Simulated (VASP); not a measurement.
# HfBr (Fm-3m) in VASP: notebook

The runs below take HfBr through single point, relaxation of cell and atoms, with PBE.

Everything below comes from runs of VASP 6.6.1. Logs are shortened: lines on timing, memory, paths and dates and some standing lists are left out, and cuts for length are marked.

### 1 The cell of the first run

The structure is cubic, space group Fm-3m (No. 225). Conventional cell: a = 5.587 Å, b = 5.587 Å, c = 5.587 Å, α = 90.00°, β = 90.00°, γ = 90.00°. Within 3.7 Å of Hf (site symmetry m-3m) lie 6 Br at 2.79 Å. Within 3.7 Å of Br (site symmetry m-3m) lie 6 Hf at 2.79 Å.

The cell was generated, and may not be a known phase.

### 2 Single point, PBE

INCAR

```
SYSTEM = HfBr
PREC = Accurate
ENCUT = 500
EDIFF = 1E-6
ISMEAR = 0
SIGMA = 0.1
LREAL = .FALSE.
LASPH = .TRUE.
NELM = 120
ALGO = Normal
ISIF = 2
LWAVE = .FALSE.
LCHARG = .FALSE.
GGA = PE
NBANDS = 16
GGA_COMPAT = .FALSE.
```

KPOINTS

```
Automatic mesh
0
G
  18 18 18
  0 0 0
```

POSCAR

```
HfBr
1.0
    0.0000000000      2.7934468346      2.7934468346
    2.7934468346      0.0000000000      2.7934468346
    2.7934468346      2.7934468346      0.0000000000
Hf Br
1 1
Direct
    0.0000000000      0.0000000000      0.0000000000
    0.5000000000      0.5000000000      0.5000000000
```

Potentials or basis: VASP PAW PBE potentials, release 64 (Hf_pv, Br).

Run with:

```sh
$ cat potpaw_PBE.64/Hf_pv/POTCAR potpaw_PBE.64/Br/POTCAR > POTCAR
$ mpirun -np 1 vasp_std > vasp.out
```

OUTCAR:

```text
SYSTEM = HfBr
   PREC = Accurate
   ENCUT = 500
   EDIFF = 1E-6
   ISMEAR = 0
   LREAL = .FALSE.
   LASPH = .TRUE.
   NELM = 120
   ISIF = 2
   GGA = PE

 ion  position               nearest neighbor table
   1  0.000  0.000  0.000-   2 2.79   2 2.79   2 2.79   2 2.79   2 2.79   2 2.79
   2  0.500  0.500  0.500-   1 2.79   1 2.79   1 2.79   1 2.79   1 2.79   1 2.79

  LATTYP: Found a face centered cubic cell.
 ALAT       =     5.5868936692

  Lattice vectors:

 A1 = (   0.0000000000,   2.7934468346,   2.7934468346)
 A2 = (   2.7934468346,   0.0000000000,   2.7934468346)
 A3 = (   2.7934468346,   2.7934468346,   0.0000000000)

Analysis of symmetry for initial positions (statically):
=====================================================================
 Subroutine PRICEL returns:
 Original cell was already a primitive cell.

 Routine SETGRP: Setting up the symmetry group for a
 face centered cubic supercell.

 Subroutine GETGRP returns: Found 48 space group operations
 (whereof 48 operations were pure point group operations)
 out of a pool of 48 trial point group operations.

The static configuration has the point symmetry O_h .

Analysis of symmetry for dynamics (positions and initial velocities):
=====================================================================
 Subroutine PRICEL returns:
 Original cell was already a primitive cell.

 Routine SETGRP: Setting up the symmetry group for a
 face centered cubic supercell.

 Subroutine GETGRP returns: Found 48 space group operations
 (whereof 48 operations were pure point group operations)
 out of a pool of 48 trial point group operations.

The dynamic configuration has the point symmetry O_h .

 Subroutine INISYM returns: Found 48 space group operations
 (whereof 48 operations are pure point group operations),
 and found     1 'primitive' translations

----------------------------------------------------------------------------------------

                                     Primitive cell

  volume of cell :      43.5965

  direct lattice vectors                    reciprocal lattice vectors
     0.000000000  2.793446835  2.793446835    -0.178990340  0.178990340  0.178990340
     2.793446835  0.000000000  2.793446835     0.178990340 -0.178990340  0.178990340
     2.793446835  2.793446835  0.000000000     0.178990340  0.178990340 -0.178990340

  length of vectors
     3.950530399  3.950530399  3.950530399     0.310020364  0.310020364  0.310020364

  position of ions in fractional coordinates (direct lattice)
     0.000000000  0.000000000  0.000000000
     0.500000000  0.500000000  0.500000000

  ion indices of the primitive-cell ions
   primitive index   ion index
                 1           1
                 2           2

----------------------------------------------------------------------------------------

 KPOINTS: Automatic mesh

Automatic generation of k-mesh.
 Grid dimensions read from file:
 generate k-points for:   18   18   18

 Generating k-lattice:

  Cartesian coordinates                     Fractional coordinates (reciprocal lattice)
    -0.009943908  0.009943908  0.009943908     0.055555556  0.000000000  0.000000000
     0.009943908 -0.009943908  0.009943908     0.000000000  0.055555556  0.000000000
     0.009943908  0.009943908 -0.009943908     0.000000000  0.000000000  0.055555556

  Length of vectors
     0.017223354  0.017223354  0.017223354

  Shift w.r.t. Gamma in fractional coordinates (k-lattice)
     0.000000000  0.000000000  0.000000000

 Subroutine IBZKPT returns following result:
 ===========================================

 Found    195 irreducible k-points:

 Following reciprocal coordinates:
            Coordinates               Weight
  0.000000  0.000000  0.000000      1.000000
  0.055556  0.000000  0.000000      8.000000
  0.111111  0.000000  0.000000      8.000000
  0.166667  0.000000  0.000000      8.000000
  0.222222  0.000000  0.000000      8.000000
  0.277778  0.000000  0.000000      8.000000
[... 16 lines left out ...]
 -0.277778  0.055556  0.000000     24.000000
 -0.222222  0.055556  0.000000     24.000000
 [... further k-points ...]
   k-points           NKPTS =    195   k-points in BZ     NKDIM =    195   number of bands    NBANDS=     16
   number of dos      NEDOS =    301   number of ions     NIONS =      2
   total plane-waves  NPLWV =  27000
   dimension x,y,z NGX =    30 NGY =   30 NGZ =   30
   dimension x,y,z NGXF=    60 NGYF=   60 NGZF=   60
   ions per type =               1   1
   NGX,Y,Z   is equivalent  to a cutoff of  12.62, 12.62, 12.62 a.u.
   NGXF,Y,Z  is equivalent  to a cutoff of  25.25, 25.25, 25.25 a.u.
 SYSTEM =  HfBr
   PREC   = accura    normal or accurate (medium, high low for compatibility)
   ISTART =      0    job   : 0-new  1-cont  2-samecut
   ICHARG =      2    charge: 1-file 2-atom 10-const
   ISPIN  =      1    spin polarized calculation?
   LNONCOLLINEAR =      F non collinear calculations
   LSORBIT =      F    spin-orbit coupling
   LASPH  =      T    aspherical Exc in radial PAW
   ENCUT  =  500.0 eV  36.75 Ry    6.06 a.u.   7.20  7.20  7.20*2*pi/ulx,y,z
   NELM   =    120;   NELMIN=  2; NELMDL= -5     # of ELM steps
   EDIFF  = 0.1E-05   stopping-criterion for ELM
   LREAL  =      F    real-space projection
   EDIFFG = 0.1E-04   stopping-criterion for IOM
   NSW    =      0    number of steps for IOM
   IBRION =     -1    ionic relax: 0-MD 1-quasi-New 2-CG
   NFREE  =      0    steps in history (QN), initial steepest desc. (CG)
   ISIF   =      2    stress and relaxation
   ISYM   =      2    0-nonsym 1-usesym 2-fastsym
   POTIM  = 0.5000    time-step for ionic-motion
   TEBEG  =    0.0;   TEEND  =   0.0 temperature during run
   PSTRESS=    0.0 pullay stress
   NELECT =      17.0000    total number of electrons
   NUPDOWN=      -1.0000    fix difference up-down
   EMIN   =  10.00;   EMAX   =-10.00  energy-range for DOS
   EFERMI =   0.00;   METHOD = LEGACY
   ISMEAR =     0;   SIGMA  =   0.10  broadening in eV -4-tet -1-fermi 0-gaus
   EFERMI_NEDOS =   21; number of points for ismear=-14 and -15
   IALGO  =     38    algorithm
   IMIX   =      4    mixing-type and parameters
     AMIX     =   0.40;   BMIX     =  1.00
     AMIX_MAG =   1.60;   BMIX_MAG =  1.00
  volume/ion in A,a.u.               =      21.80       147.10
  Fermi-wavevector in a.u.,A,eV,Ry     =   1.196026  2.260162 19.462847  1.430479
  Thomas-Fermi vector in A             =   2.331977
   LORBIT       =      0    0 simple, 1 ext, 2 COOP (PROOUT), +10 PAW based schemes
   GGA     = PE    functional components
   LHFCALC =     F    Hartree Fock is set to
   AEXX    =    0.0000 exact exchange contribution
   IVDW    =     0    specifies the selected vdW correction
   LEPSILON=     F    determine dielectric tensor
   LRPA    =     F    only Hartree local field effects (RPA)
 non-spin polarized calculation
 Gauss-broadening in eV      SIGMA  =   0.10
  energy-cutoff  :      500.00
  volume of cell :       43.60
 maximum number of plane-waves:      1125
 NGX is ok and might be reduce to    30
   NGX = 15   NGY = 15   NGZ = 15

 number of electron      17.0000000 magnetization

 Free energy of the ion-electron system (eV)
  ---------------------------------------------------
  ext. energy  EPLUGINS =         0.00000000
  ---------------------------------------------------
  free energy    TOTEN  =       -10.41276757 eV

  energy without entropy =      -10.40111272  energy(sigma->0) =      -10.40694015

 E-fermi :   7.0483     XC(G=0): -10.7856

 val. band max:        7.0294337327   @ k =   0.2778   0.1667   0.0000
 cond. band min:       7.0532621161   @ k =  -0.2778   0.5000   0.2222
 fundamental gap:      0.0238283834
 Fermi energy:         7.0482852283

 k-point     1 :       0.0000    0.0000    0.0000
  band No.  band energies     occupation
      1     -25.1485      2.00000
      2     -25.1485      2.00000
      3     -25.1485      2.00000
      4     -12.2740      2.00000
      5       1.1916      2.00000
      6       1.1916      2.00000
[... 8 lines left out ...]
     15      18.3095      0.00000
     16      18.3095      0.00000

 k-point     2 :       0.0556    0.0000    0.0000
  band No.  band energies     occupation
      1     -25.1520      2.00000
      2     -25.1488      2.00000
      3     -25.1488      2.00000
      4     -12.2533      2.00000
      5       0.9966      2.00000
      6       1.1276      2.00000
[... 8 lines left out ...]
     15      17.6814      0.00000
     16      18.0388      0.00000

 k-point     3 :       0.1111    0.0000    0.0000
  band No.  band energies     occupation
      1     -25.1621      2.00000
      2     -25.1496      2.00000
      3     -25.1496      2.00000
      4     -12.1929      2.00000
      5       0.5207      2.00000
      6       0.9560      2.00000
[... 8 lines left out ...]
     15      16.6516      0.00000
     16      17.3598      0.00000

 k-point     4 :       0.1667    0.0000    0.0000
  band No.  band energies     occupation
      1     -25.1775      2.00000
      2     -25.1509      2.00000
      3     -25.1509      2.00000
      4     -12.0986      2.00000
      5      -0.0668      2.00000
      6       0.7219      2.00000
[... 8 lines left out ...]
     15      15.8401      0.00000
     16      16.4755      0.00000
[... 324 lines left out ...]
 k-point    22 :      -0.3333    0.0556    0.0000
  band No.  band energies     occupation
      1     -25.2393      2.00000
      2     -25.1597      2.00000
      3     -25.1550      2.00000
      4     -11.6811      2.00000
      5      -1.7842      2.00000
      6      -0.0691      2.00000
[... 8 lines left out ...]
     15      13.2884      0.00000
     16      13.3614      0.00000

 k-point    23 :      -0.2778    0.0556    0.0000
  band No.  band energies     occupation
      1     -25.2222      2.00000
      2     -25.1584      2.00000
      3     -25.1532      2.00000
      4     -11.7997      2.00000
      5      -1.3802      2.00000
      6       0.0984      2.00000
[... 8 lines left out ...]
     15      14.0842      0.00000
     16      14.2758      0.00000

 k-point    24 :      -0.2222    0.0556    0.0000
  band No.  band energies     occupation
      1     -25.2031      2.00000
      2     -25.1567      2.00000
      3     -25.1515      2.00000
      4     -11.9271      2.00000
      5      -0.8895      2.00000
      6       0.3098      2.00000
[... 8 lines left out ...]
     15      14.7638      0.00000
     16      15.3157      0.00000

 [... further k-points ...]

------------------------ aborting loop because EDIFF is reached ----------------------------------------

  FORCE on cell =-STRESS in cart. coord.  units (eV):
  Direction    XX          YY          ZZ          XY          YZ          ZX
  --------------------------------------------------------------------------------------
  -------------------------------------------------------------------------------------
  Total       -0.1682485     -0.1682485     -0.1682485      0.0000000     -0.0000000      0.0000000
  in kB       -6.1831624     -6.1831624     -6.1831624      0.0000000     -0.0000000      0.0000000
  external PRESSURE =      -6.1831624 kB  Pullay stress =       0.0000000 kB

 VOLUME and BASIS-vectors are now :
 -----------------------------------------------------------------------------
  energy-cutoff  :      500.00
  volume of cell :       43.60
      direct lattice vectors                 reciprocal lattice vectors
     0.000000000  2.793446835  2.793446835    -0.178990340  0.178990340  0.178990340
     2.793446835  0.000000000  2.793446835     0.178990340 -0.178990340  0.178990340
     2.793446835  2.793446835  0.000000000     0.178990340  0.178990340 -0.178990340

 POSITION                                       TOTAL-FORCE (eV/Angst)
 -----------------------------------------------------------------------------------
      0.00000      0.00000      0.00000        -0.000000     -0.000000      0.000000
      2.79345      2.79345      2.79345         0.000000      0.000000      0.000000
 -----------------------------------------------------------------------------------
    total drift:                               -0.000000      0.000000      0.000000

  FREE ENERGIE OF THE ION-ELECTRON SYSTEM (eV)
  ---------------------------------------------------
  free  energy   TOTEN  =       -10.4127675701 eV

  energy  without entropy=      -10.4011127236  energy(sigma->0) =      -10.40694015
```

Run time: 2.3 min. Hardware: 1 thread of Intel Xeon (Emerald Rapids), shared host; peak memory 0.27 GiB.

What came out:

| Item | Value |
| --- | --- |
| Free energy | -10.4128 eV |
| Pressure | -0.6 GPa |
| Band gap on the k mesh | zero (an odd number of electrons rules out a gap without spin polarisation) |

Caveat: spin-orbit coupling is left out, which moves the levels of the heavy elements; an odd number of electrons without spin polarisation forces a metal; a magnetic or distorted state may lie lower.

### 3 Relaxation of cell and atoms, PBE

This run uses another cell than the first one, of 26.32 Å³/atom.

INCAR

```
SYSTEM = HfBr
ALGO     = Normal         ! electronic algorithm
EDIFF    = 1E-7           ! SCF threshold, eV
EDIFFG   = -0.04          ! ionic threshold
ENCUT    = 500            ! plane-wave cutoff, eV
GGA      = PE             ! functional
GGA_COMPAT= .FALSE.      
IBRION   = 2              ! ionic algorithm
ISIF     = 3              ! what is computed and relaxed
ISMEAR   = 0              ! smearing method
LASPH    = .TRUE.         ! aspherical terms in the spheres
LCHARG   = .FALSE.        ! write CHGCAR
LREAL    = .FALSE.        ! projectors in reciprocal space
LWAVE    = .FALSE.        ! write WAVECAR
NELM     = 120            ! most SCF steps
NELMIN   = 4            
NSW      = 90             ! ionic steps
PREC     = Accurate       ! precision mode
SIGMA    = 0.1            ! smearing width, eV
```

KPOINTS

```
k-points
0
G
  6 6 6
  0 0 0
```

POSCAR

```
HfBr
1.0
    0.0000000000      2.9747088200      2.9747088200
    2.9747088200      0.0000000000      2.9747088200
    2.9747088200      2.9747088200      0.0000000000
Hf Br
1 1
Direct
    0.0000000000      0.0000000000      0.0000000000
    0.5000000000      0.5000000000      0.5000000000
```

Potentials or basis: VASP PAW PBE potentials, release 64 (Hf_pv, Br).

Run with:

```sh
$ cat potpaw_PBE.64/Hf_pv/POTCAR potpaw_PBE.64/Br/POTCAR > POTCAR
$ mpirun -np 1 vasp_std > vasp.out
```

Wall time 17 s (1 thread of Intel Xeon (Emerald Rapids), shared host); peak memory 0.18 GiB.

It converged, with:

| Item | Value |
| --- | --- |
| Free energy | -10.4354 eV |
| Relaxed volume | 21.58 Å³/atom |
| Relaxed cell | a = 3.937 Å, b = 3.937 Å, c = 3.937 Å, α = 60.00°, β = 60.00°, γ = 60.00° |
| Space group after relaxing (to 0.1 Å) | Fm-3m (No. 225) |
| Energy gained by relaxing | 153.3 meV/atom |
| Ionic steps | 2 |
| Pressure after relaxing | -0.2 GPa |

Step by step:
| step | energy change (eV) | largest force (eV/Å) | pressure (GPa) | volume (Å³) |
| --- | --- | --- | --- | --- |
| 1 | 0.0000 | 0.0000 | -8.08 | 52.65 |
| 2 | -0.3066 | 0.0000 | -0.21 | 43.16 |

Final structure:
```xyz
2
Lattice="0.0000 2.7841 2.7841 2.7841 0.0000 2.7841 2.7841 2.7841 0.0000" Properties=species:S:1:pos:R:3 pbc="T T T"
Hf    0.0000    0.0000    0.0000
Br    2.7841    2.7841    2.7841
```

Levels at points of the mesh, in eV from the Fermi level:
| k point | band 5 | band 6 | band 7 | band 8 | band 9 | band 10 | band 11 | band 12 |
| --- | --- | --- | --- | --- | --- | --- | --- | --- |
| (0.00, 0.00, 0.00) | -5.84 | -5.84 | -5.84 | -1.97 | -1.29 | -1.29 | -1.29 | -0.68 |
| (0.50, 0.00, 0.00) | -9.39 | -7.31 | -7.31 | 0.51 | 0.97 | 1.16 | 1.16 | 4.22 |
| (0.50, 0.50, 0.00) | -8.08 | -6.65 | -6.65 | -3.18 | -0.32 | 0.40 | 1.91 | 2.09 |

Caveat: the volume moved by over 15 % at a fixed basis, so the end points are rough; the highest band isn't always empty, so the run may have too few bands; spin-orbit coupling is left out, which moves the levels of the heavy elements.

The gap in the log of VASP goes by the Fermi energy; the results here count the filled bands.

A closer look at the VASP input:

The output of one of the VASP runs behind these results (HfBr, PBE, 6×6×6 mesh) holds a warning:

```
Your highest band is occupied at some k-points! Unless you are
performing a calculation for an insulator or semiconductor, without
unoccupied bands, you have included TOO FEW BANDS!! Please increase
the parameter NBANDS in file INCAR to ensure that the highest band
is unoccupied at all k-points. It is always recommended to include
a few unoccupied bands to accelerate the convergence of
molecular-dynamics runs (even for insulators or semiconductors),
since the presence of unoccupied bands improves wavefunction
prediction and helps to suppress 'band-crossings'.
```

With 12 bands the highest one wasn't always empty. A run without an empty band can't tell whether further states should be occupied, and if they should, its results are off.

The run was repeated with this line in the INCAR, and nothing else changed:

```
NBANDS = 18
```

The warning no longer appears.

|  | first run | second run |
| --- | --- | --- |
| energy per atom, σ → 0 (eV) | -5.2168 | -5.2201 |
| relaxed volume per atom (Å³) | 21.58 | 21.56 |
| relaxed length of the first cell vector (Å) | 3.937 | 3.936 |

With the change the energy per atom falls by 0.0033 eV. As far as this setting goes, the second run's values are the better ones. But the second run ends far from its input cell, whose plane waves it kept, so it should be relaxed again from there. The other settings and the input cell are as before, and weren't tested.

Both runs used VASP 6.6.1, the later one in a build with local bug fixes that don't change this comparison. The second took 22 s on one core of an Intel Xeon Platinum 8259CL, on a shared host.
